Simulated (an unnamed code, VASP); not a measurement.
**Co: VASP beside the unnamed code**

```xyz
4
Lattice="2.5019 0.0000 0.0000 -1.2509 2.1667 0.0000 0.0000 0.0000 8.1712" Properties=species:S:1:pos:R:3 pbc="T T T"
Co    0.0000    0.0000    0.0000
Co    0.0000    0.0000    4.0856
Co    0.0000    1.4445    2.0428
Co    1.2509    0.7222    6.1284
```

Alike in both runs: task relaxation of cell and atoms; functional PBE; k mesh 14 × 14 × 4; occupations fermi-dirac, width 0.1 eV; no spin polarisation.

|  | VASP | unnamed code |
| --- | --- | --- |
| version | VASP 6.6.1 | unnamed code |
| potentials or method | VASP PAW PBE potentials, release 64 (Co), cutoff 600 eV | plane waves (420 eV) with PAW, scalar-relativistic |
| valence electrons in the cell | 36 | 68 |

|  | VASP | unnamed code | unnamed code less VASP |
| --- | --- | --- | --- |
| relaxed volume (Å³/atom) | 10.31 | 10.35 | +0.040 |
| relaxed cell length with the largest relative difference (Å) | 7.961 | 7.972 | +0.0109 |

VASP's potentials hold 36 valence electrons a cell and the unnamed code's 68, so a difference there can come from the potentials and not from the codes.

Noted on VASP's run: too few bands were computed for a metal, which may touch its energy and stress.

Cost of the runs:

|  | VASP | unnamed code |
| --- | --- | --- |
| wall time | not given | 49 s |
| run on | 1 core | 1 thread |
| processor | AMD EPYC 7R13 | Intel Xeon Platinum 8259CL (Skylake/Cascade Lake) |
| launch command | `mpirun -np 1 vasp_std > vasp.out` | `dft run input.yaml --threads 1 --pin off --max-ram 3584MiB --backend cpu --events-out ev --progress --plain --runs-dir out` |

Each run was timed once on a host shared with other jobs, which can slow it. The unnamed code's time covers its whole relaxation, of 6 steps. The unnamed code was a development build. These times show the scale of the cost.

Follow-up:

There is a warning in the output of the VASP run above:

```
Your highest band is occupied at some k-points! Unless you are
performing a calculation for an insulator or semiconductor, without
unoccupied bands, you have included TOO FEW BANDS!! Please increase
the parameter NBANDS in file INCAR to ensure that the highest band
is unoccupied at all k-points. It is always recommended to include
a few unoccupied bands to accelerate the convergence of
molecular-dynamics runs (even for insulators or semiconductors),
since the presence of unoccupied bands improves wavefunction
prediction and helps to suppress 'band-crossings'.
```

With 22 bands the highest one wasn't always empty. A run without an empty band can't tell whether further states should be occupied, and if they should, its results are off.

So the calculation was run again with this line in the INCAR, all else as before:

```
NBANDS = 31
```

The warning no longer appears.

|  | first run | second run |
| --- | --- | --- |
| relaxed volume per atom (Å³) | 10.31 | 10.31 |
| relaxed length of the third cell vector (Å) | 7.961 | 7.961 |

Here the values hardly move, which could only be known by checking.

Both runs used VASP 6.6.1, the later one in a build with local bug fixes.
